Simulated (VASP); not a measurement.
Runs of VASP 6.6.1 on RbTe4. It takes space group P4/mmm (No. 123, tetragonal). Conventional cell: a = 4.376 Å, b = 4.376 Å, c = 9.597 Å, α = 90.00°, β = 90.00°, γ = 90.00°. Rb (site symmetry 4/mmm) is surrounded by 8 Te at 3.70 Å. Te (site symmetry 2mm) is surrounded by 4 Te at 3.09 Å. The cell was built by a generator and needn't be a form met in nature.

```tsv
task	cell	k mesh	cutoff (eV)	mesh quality	gap on the mesh (eV)	pressure (GPa)	relaxed volume (Å³/atom)
relaxation of cell and atoms	relaxed	8 × 8 × 4	600	not flagged	-	0.0	(a)
single point	P4/mmm, 36.87 Å³/atom	8 × 8 × 4	520	not flagged	none	0.0	-
single point	P4/mmm, 37.1 Å³/atom	10 × 10 × 4	520	not flagged	none	0.0	-
single point	P4/mmm, 34.28 Å³/atom	4 × 4 × 2	520	coarse	none	3.3	-
relaxation of cell and atoms	relaxed	10 × 10 × 4	600	not flagged	-	0.0	37.12
```

Alike in all rows: level PBE+D3(BJ); potentials or basis VASP PAW PBE potentials, release 64 (Rb_sv, Te); no spin polarisation; smearing gaussian 0.1 eV.

Q: Estimate the missing entries.

A: (a) 36.92.

Caveats: some runs use coarse meshes; pairwise dispersion overbinds metals, which lowers pressure and volume (some runs); the bands computed are all filled at some k points, so no gap is given (some runs); forces of over 1 eV/Å show positions far from the minimum, so gaps and moduli don't describe the material at rest (some runs).

A k mesh can miss the band edges, and the runs leave out spin-orbit coupling on Rb, Te.

A gap of «none» marks a metal or a gap under the smearing width.

Wall-clock times with 5 atoms in the input: PBE+D3(BJ) single point (3 runs), 28 s to 4.4 min each; PBE+D3(BJ) cell relaxation (2 runs), 9.2 to 18 min each. They ran on one MPI rank of Intel Xeon 6975P-C (Granite Rapids) or Intel Xeon Platinum 8488C (Sapphire Rapids). Launch command: `mpirun -np 1 vasp_std > vasp.out`. This isn't a like-for-like benchmark. The hosts were shared with other jobs, which can slow a run.

Follow-up:

There is a warning in the output of some of the VASP runs behind these results:

```
Your highest band is occupied at some k-points! Unless you are
performing a calculation for an insulator or semiconductor, without
unoccupied bands, you have included TOO FEW BANDS!! Please increase
the parameter NBANDS in file INCAR to ensure that the highest band
is unoccupied at all k-points. It is always recommended to include
a few unoccupied bands to accelerate the convergence of
molecular-dynamics runs (even for insulators or semiconductors),
since the presence of unoccupied bands improves wavefunction
prediction and helps to suppress 'band-crossings'.
```

With so few bands the highest one wasn't always empty. A run without an empty band can't tell whether further states should be occupied, and if they should, its results are off.

Each run in the table below was done again with the change shown and all else as before. The warning no longer appears. No other runs are compared here.

| run | change | quantity | first run | second run |
| --- | --- | --- | --- | --- |
| RbTe4, PBE+D3(BJ), 8×8×4 mesh | NBANDS default → 28 | relaxed volume per atom (Å³) | 36.92 | 36.90 |
| RbTe4, PBE+D3(BJ), 10×10×4 mesh | NBANDS default → 28 | relaxed volume per atom (Å³) | 37.12 | 37.13 |

The values in the table hardly move, which could only be known by checking.

All runs used VASP 6.6.1, the later ones in a build with local bug fixes. The second runs took 6.6 min to 43 min each on one core of an Intel Xeon, on a shared host.
